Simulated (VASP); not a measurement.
# WC (P-6m2) in VASP: single point with PBE

Aim: the single point of WC with PBE.

Program: VASP 6.6.1. These are calculated values, not measurements. Logs are shortened: lines on timing, memory, paths and dates and some standing lists are left out, and cuts for length are marked.

## (1) The cell of the first run

The structure is hexagonal, space group P-6m2 (No. 187). The conventional cell has a = 2.922 Å, b = 2.922 Å, c = 2.847 Å, α = 90.00°, β = 90.00°, γ = 120.00°. W (site symmetry -6m2) has 6 C at 2.21 Å and 8 W at 2.85 to 2.92 Å within 3.0 Å. C (site symmetry -6m2) has 6 W at 2.21 Å and 8 C at 2.85 to 2.92 Å within 3.0 Å.

## (2) Single point, PBE

Input file INCAR:

```
SYSTEM = WC
PREC = Accurate ; ENCUT = 1300
EDIFF = 1E-6 ; ISMEAR = 0
SIGMA = 0.1 ; LREAL = Auto
LASPH = .True. ; NELM = 120
ALGO = Normal ; ISIF = 2
LWAVE = .False. ; LCHARG = .False.
GGA = PE ; NBANDS = 86
GGA_COMPAT = .False.
```

Input file KPOINTS:

```
regular mesh
0
Gamma
  1 1 1
  0 0 0
```

Input file POSCAR:

```
WC
1.0
    0.0000000000      0.0000000000      5.6942504921
    2.9217348262     -5.0605931653      0.0000000000
    2.9217348263      5.0605931652      0.0000000000
W C
8 8
Direct
    0.0000000000      0.0000000000      0.0000000000
    0.5000000000      0.0000000000      0.0000000000
    0.0000000000      0.5000000000      0.0000000000
    0.5000000000      0.5000000000      0.0000000000
    0.0000000000      0.0000000000      0.5000000000
    0.5000000000      0.0000000000      0.5000000000
    0.0000000000      0.5000000000      0.5000000000
    0.5000000000      0.5000000000      0.5000000000
    0.2500000000      0.6666666667      0.3333333333
    0.7500000000      0.6666666667      0.3333333333
    0.2500000000      0.1666666667      0.3333333333
    0.7500000000      0.1666666667      0.3333333333
    0.2500000000      0.6666666667      0.8333333333
    0.7500000000      0.6666666667      0.8333333333
    0.2500000000      0.1666666667      0.8333333333
    0.7500000000      0.1666666667      0.8333333333
```

Potentials or basis: VASP PAW PBE potentials, release 64 (W_sv, C_h).

On the command line:

```console
$ cat potpaw_PBE.64/W_sv/POTCAR potpaw_PBE.64/C_h/POTCAR > POTCAR
$ mpirun -np 1 vasp_gam > vasp.out
```

OUTCAR:

```text
SYSTEM = WC
   PREC = Accurate
   ENCUT = 1300
   EDIFF = 1E-6
   ISMEAR = 0
   LREAL = Auto
   LASPH = .True.
   NELM = 120
   ISIF = 2
   GGA = PE

 ion  position               nearest neighbor table
   1  0.000  0.000  0.000-  11 2.21  12 2.21  13 2.21  14 2.21  15 2.21  16 2.21   2 2.85   2 2.85
                             5 2.92   5 2.92   3 2.92   3 2.92   7 2.92   7 2.92
   2  0.500  0.000  0.000-  11 2.21  12 2.21  13 2.21  14 2.21  15 2.21  16 2.21   1 2.85   1 2.85
                             6 2.92   6 2.92   4 2.92   4 2.92   8 2.92   8 2.92
   3  0.000  0.500  0.000-   9 2.21  10 2.21  15 2.21  16 2.21  13 2.21  14 2.21   4 2.85   4 2.85
                             7 2.92   7 2.92   1 2.92   1 2.92   5 2.92   5 2.92
   4  0.500  0.500  0.000-   9 2.21  10 2.21  15 2.21  16 2.21  13 2.21  14 2.21   3 2.85   3 2.85
                             8 2.92   8 2.92   2 2.92   2 2.92   6 2.92   6 2.92
   5  0.000  0.000  0.500-  15 2.21  16 2.21   9 2.21  10 2.21  11 2.21  12 2.21   6 2.85   6 2.85
                             1 2.92   1 2.92   7 2.92   7 2.92   3 2.92   3 2.92
   6  0.500  0.000  0.500-  15 2.21  16 2.21   9 2.21  10 2.21  11 2.21  12 2.21   5 2.85   5 2.85
                             2 2.92   2 2.92   8 2.92   8 2.92   4 2.92   4 2.92
   7  0.000  0.500  0.500-  13 2.21  14 2.21  11 2.21  12 2.21   9 2.21  10 2.21   8 2.85   8 2.85
                             3 2.92   3 2.92   5 2.92   5 2.92   1 2.92   1 2.92
   8  0.500  0.500  0.500-  13 2.21  14 2.21  11 2.21  12 2.21   9 2.21  10 2.21   7 2.85   7 2.85
                             4 2.92   4 2.92   6 2.92   6 2.92   2 2.92   2 2.92
   9  0.250  0.667  0.333-   3 2.21   4 2.21   5 2.21   6 2.21   7 2.21   8 2.21
  10  0.750  0.667  0.333-   3 2.21   4 2.21   5 2.21   6 2.21   7 2.21   8 2.21
  11  0.250  0.167  0.333-   1 2.21   2 2.21   7 2.21   8 2.21   5 2.21   6 2.21
  12  0.750  0.167  0.333-   1 2.21   2 2.21   7 2.21   8 2.21   5 2.21   6 2.21
  13  0.250  0.667  0.833-   7 2.21   8 2.21   1 2.21   2 2.21   3 2.21   4 2.21
  14  0.750  0.667  0.833-   7 2.21   8 2.21   1 2.21   2 2.21   3 2.21   4 2.21
  15  0.250  0.167  0.833-   5 2.21   6 2.21   3 2.21   4 2.21   1 2.21   2 2.21
  16  0.750  0.167  0.833-   5 2.21   6 2.21   3 2.21   4 2.21   1 2.21   2 2.21

  LATTYP: Found a hexagonal cell.
 ALAT       =     5.8434696525
 C/A-ratio  =     0.9744639454

  Lattice vectors:

 A1 = (   2.9217348262,  -5.0605931653,   0.0000000000)
 A2 = (   2.9217348263,   5.0605931652,   0.0000000000)
 A3 = (   0.0000000000,   0.0000000000,   5.6942504921)

Analysis of symmetry for initial positions (statically):
=====================================================================
 Subroutine PRICEL returns following result:

  LATTYP: Found a hexagonal cell.
 ALAT       =     2.9217348262
 C/A-ratio  =     0.9744639454

  Lattice vectors:

 A1 = (   1.4608674131,  -2.5302965827,   0.0000000000)
 A2 = (   1.4608674131,   2.5302965826,   0.0000000000)
 A3 = (   0.0000000000,   0.0000000000,   2.8471252461)

   8 primitive cells build up your supercell.

 Routine SETGRP: Setting up the symmetry group for a
 hexagonal supercell.

 Subroutine GETGRP returns: Found 12 space group operations
 (whereof 12 operations were pure point group operations)
 out of a pool of 24 trial point group operations.

The static configuration has the point symmetry D_3h.

Analysis of symmetry for dynamics (positions and initial velocities):
=====================================================================
 Subroutine PRICEL returns following result:

  LATTYP: Found a hexagonal cell.
 ALAT       =     2.9217348262
 C/A-ratio  =     0.9744639454

  Lattice vectors:

 A1 = (   1.4608674131,  -2.5302965827,   0.0000000000)
 A2 = (   1.4608674131,   2.5302965826,   0.0000000000)
 A3 = (   0.0000000000,   0.0000000000,   2.8471252461)

   8 primitive cells build up your supercell.

 Routine SETGRP: Setting up the symmetry group for a
 hexagonal supercell.

 Subroutine GETGRP returns: Found 12 space group operations
 (whereof 12 operations were pure point group operations)
 out of a pool of 24 trial point group operations.

The dynamic configuration has the point symmetry D_3h.

 Subroutine INISYM returns: Found 12 space group operations
 (whereof 12 operations are pure point group operations),
 and found     8 'primitive' translations

----------------------------------------------------------------------------------------

                                     Primitive cell

  volume of cell :      21.0484

  direct lattice vectors                    reciprocal lattice vectors
     1.460867413 -2.530296583  0.000000000     0.342262409 -0.197605294  0.000000000
     1.460867413  2.530296583  0.000000000     0.342262409  0.197605294  0.000000000
     0.000000000  0.000000000  2.847125246     0.000000000  0.000000000  0.351231475

  length of vectors
     2.921734826  2.921734826  2.847125246     0.395210588  0.395210588  0.351231475

  position of ions in fractional coordinates (direct lattice)
     0.000000000  0.000000000  0.000000000
     0.333333333  0.666666667  0.500000000

  ion indices of the primitive-cell ions
   primitive index   ion index
                 1           1
                 2          15

----------------------------------------------------------------------------------------

 KPOINTS: regular mesh

Automatic generation of k-mesh.
 Grid dimensions read from file:
 generate k-points for:    1    1    1

 Generating k-lattice:

  Cartesian coordinates                     Fractional coordinates (reciprocal lattice)
     0.000000000  0.000000000  0.175615738     1.000000000  0.000000000  0.000000000
     0.171131204 -0.098802647  0.000000000     0.000000000  1.000000000  0.000000000
     0.171131204  0.098802647  0.000000000     0.000000000  0.000000000  1.000000000

  Length of vectors
     0.175615738  0.197605294  0.197605294

  Shift w.r.t. Gamma in fractional coordinates (k-lattice)
     0.000000000  0.000000000  0.000000000

 Subroutine IBZKPT returns following result:
 ===========================================

 Found      1 irreducible k-points:

 Following reciprocal coordinates:
            Coordinates               Weight
  0.000000  0.000000  0.000000      1.000000
   k-points           NKPTS =      1   k-points in BZ     NKDIM =      1   number of bands    NBANDS=     86
   number of dos      NEDOS =    301   number of ions     NIONS =     16
   total plane-waves  NPLWV = 343000
   dimension x,y,z NGX =    70 NGY =   70 NGZ =   70
   dimension x,y,z NGXF=   140 NGYF=  140 NGZF=  140
   ions per type =               8   8
   NGX,Y,Z   is equivalent  to a cutoff of  20.44, 19.91, 19.91 a.u.
   NGXF,Y,Z  is equivalent  to a cutoff of  40.87, 39.83, 39.83 a.u.
 SYSTEM =  WC
   PREC   = accura    normal or accurate (medium, high low for compatibility)
   ISTART =      0    job   : 0-new  1-cont  2-samecut
   ICHARG =      2    charge: 1-file 2-atom 10-const
   ISPIN  =      1    spin polarized calculation?
   LNONCOLLINEAR =      F non collinear calculations
   LSORBIT =      F    spin-orbit coupling
   LASPH  =      T    aspherical Exc in radial PAW
   ENCUT  = 1300.0 eV  95.55 Ry    9.77 a.u.  16.74 17.18 17.18*2*pi/ulx,y,z
   NELM   =    120;   NELMIN=  2; NELMDL= -5     # of ELM steps
   EDIFF  = 0.1E-05   stopping-criterion for ELM
   LREAL  =      T    real-space projection
   EDIFFG = 0.1E-04   stopping-criterion for IOM
   NSW    =      0    number of steps for IOM
   IBRION =     -1    ionic relax: 0-MD 1-quasi-New 2-CG
   NFREE  =      0    steps in history (QN), initial steepest desc. (CG)
   ISIF   =      2    stress and relaxation
   ISYM   =      2    0-nonsym 1-usesym 2-fastsym
   POTIM  = 0.5000    time-step for ionic-motion
   TEBEG  =    0.0;   TEEND  =   0.0 temperature during run
   PSTRESS=    0.0 pullay stress
   NELECT =     144.0000    total number of electrons
   NUPDOWN=      -1.0000    fix difference up-down
   EMIN   =  10.00;   EMAX   =-10.00  energy-range for DOS
   EFERMI =   0.00;   METHOD = LEGACY
   ISMEAR =     0;   SIGMA  =   0.10  broadening in eV -4-tet -1-fermi 0-gaus
   EFERMI_NEDOS =   21; number of points for ismear=-14 and -15
   IALGO  =     38    algorithm
   IMIX   =      4    mixing-type and parameters
     AMIX     =   0.40;   BMIX     =  1.00
     AMIX_MAG =   1.60;   BMIX_MAG =  1.00
  volume/ion in A,a.u.               =      10.52        71.02
  Fermi-wavevector in a.u.,A,eV,Ry     =   1.553911  2.936465 32.853152  2.414639
  Thomas-Fermi vector in A             =   2.658073
   LORBIT       =      0    0 simple, 1 ext, 2 COOP (PROOUT), +10 PAW based schemes
   GGA     = PE    functional components
   LHFCALC =     F    Hartree Fock is set to
   AEXX    =    0.0000 exact exchange contribution
   IVDW    =     0    specifies the selected vdW correction
   LEPSILON=     F    determine dielectric tensor
   LRPA    =     F    only Hartree local field effects (RPA)
 non-spin polarized calculation
 Gauss-broadening in eV      SIGMA  =   0.10
  energy-cutoff  :     1300.00
  volume of cell :      168.39
 maximum number of plane-waves:      8951
 NGX is ok and might be reduce to    70
   NGX = 33   NGY = 35   NGZ = 35

 number of electron     143.9999999 magnetization

 Free energy of the ion-electron system (eV)
  ---------------------------------------------------
  ext. energy  EPLUGINS =         0.00000000
  ---------------------------------------------------
  free energy    TOTEN  =      -173.54899634 eV

  energy without entropy =     -173.39259712  energy(sigma->0) =     -173.47079673

 E-fermi :  11.5424     XC(G=0): -13.7508

 val. band max:       11.4700225201   @ k =   0.0000   0.0000   0.0000
 cond. band min:      11.5496042168   @ k =   0.0000   0.0000   0.0000
 fundamental gap:      0.0795816968
 Fermi energy:        11.5423764256

 k-point     1 :       0.0000    0.0000    0.0000
  band No.  band energies     occupation
      1     -63.1011      2.00000
      2     -63.0625      2.00000
      3     -63.0478      2.00000
      4     -63.0478      2.00000
      5     -63.0478      2.00000
      6     -63.0103      2.00000
[... 76 lines left out ...]
     83      15.5424      0.00000
     84      15.5540      0.00000
 [bands above 84 left out]

------------------------ aborting loop because EDIFF is reached ----------------------------------------

  FORCE on cell =-STRESS in cart. coord.  units (eV):
  Direction    XX          YY          ZZ          XY          YZ          ZX
  --------------------------------------------------------------------------------------
  -------------------------------------------------------------------------------------
  Total        1.4811554      1.4811554    -27.6475425     -0.0000000     -0.0000000     -0.0000000
  in kB       14.0929666     14.0929666   -263.0621293     -0.0000000     -0.0000000     -0.0000000
  external PRESSURE =     -78.2920654 kB  Pullay stress =       0.0000000 kB

 VOLUME and BASIS-vectors are now :
 -----------------------------------------------------------------------------
  energy-cutoff  :     1300.00
  volume of cell :      168.39
      direct lattice vectors                 reciprocal lattice vectors
     0.000000000  0.000000000  5.694250492     0.000000000  0.000000000  0.175615738
     2.921734826 -5.060593165  0.000000000     0.171131204 -0.098802647  0.000000000
     2.921734826  5.060593165  0.000000000     0.171131204  0.098802647  0.000000000

 POSITION                                       TOTAL-FORCE (eV/Angst)
 -----------------------------------------------------------------------------------
      0.00000      0.00000      0.00000         0.000000      0.000000      0.000000
      0.00000      0.00000      2.84713         0.000000     -0.000000      0.000000
      1.46087     -2.53030      0.00000         0.000000      0.000000      0.000000
      1.46087     -2.53030      2.84713         0.000000      0.000000     -0.000000
      1.46087      2.53030      0.00000         0.000000     -0.000000      0.000000
      1.46087      2.53030      2.84713         0.000000     -0.000000     -0.000000
[... 8 lines left out ...]
      2.92173      3.37373      1.42356        -0.000000     -0.000000     -0.000000
      2.92173      3.37373      4.27069        -0.000000      0.000000     -0.000000
 -----------------------------------------------------------------------------------
    total drift:                               -0.000000      0.000001      0.000000

  FREE ENERGIE OF THE ION-ELECTRON SYSTEM (eV)
  ---------------------------------------------------
  free  energy   TOTEN  =      -173.5489963398 eV

  energy  without entropy=     -173.3925971194  energy(sigma->0) =     -173.47079673
```

Wall time 1.9 min (1 thread of Intel Xeon Platinum 8259CL at 2.50GHz (Skylake/Cascade Lake), shared host); peak memory 0.65 GiB.

Results:

- Free energy: -173.5490 eV
- Pressure: -7.8 GPa

Stress tensor (GPa, compression positive):
```
  1.41   0.00   0.00
  0.00   1.41   0.00
  0.00   0.00 -26.31
```

Caveat: the k points lie up to 1.24 Å⁻¹ apart, too coarse for converged energies, forces and pressures; spin-orbit coupling is left out, which moves the levels of the heavy elements.

A second look at the settings:

There is a fault in the input of the VASP run above. LREAL = Auto evaluates the projectors on a real-space grid. That approximation is meant to save time in large cells, and LREAL = .FALSE. avoids its error.

So the calculation was run again with this line in the INCAR, all else as before:

```
LREAL = .FALSE.
```

|  | first run | second run |
| --- | --- | --- |
| energy per atom, σ → 0 (eV) | -10.8419 | -10.7823 |
| pressure (GPa) | -7.83 | 5.43 |

With the change the pressure rises by 13.26 GPa and the energy per atom rises by 0.0596 eV. As far as this setting goes, the second run's values are the better ones. The other settings and the input cell are as before, and weren't tested.

Both runs used VASP 6.6.1, the later one in a build with local bug fixes that don't change this comparison. The second took 83 s on one core of an Intel Xeon 6975P-C, on a shared host.
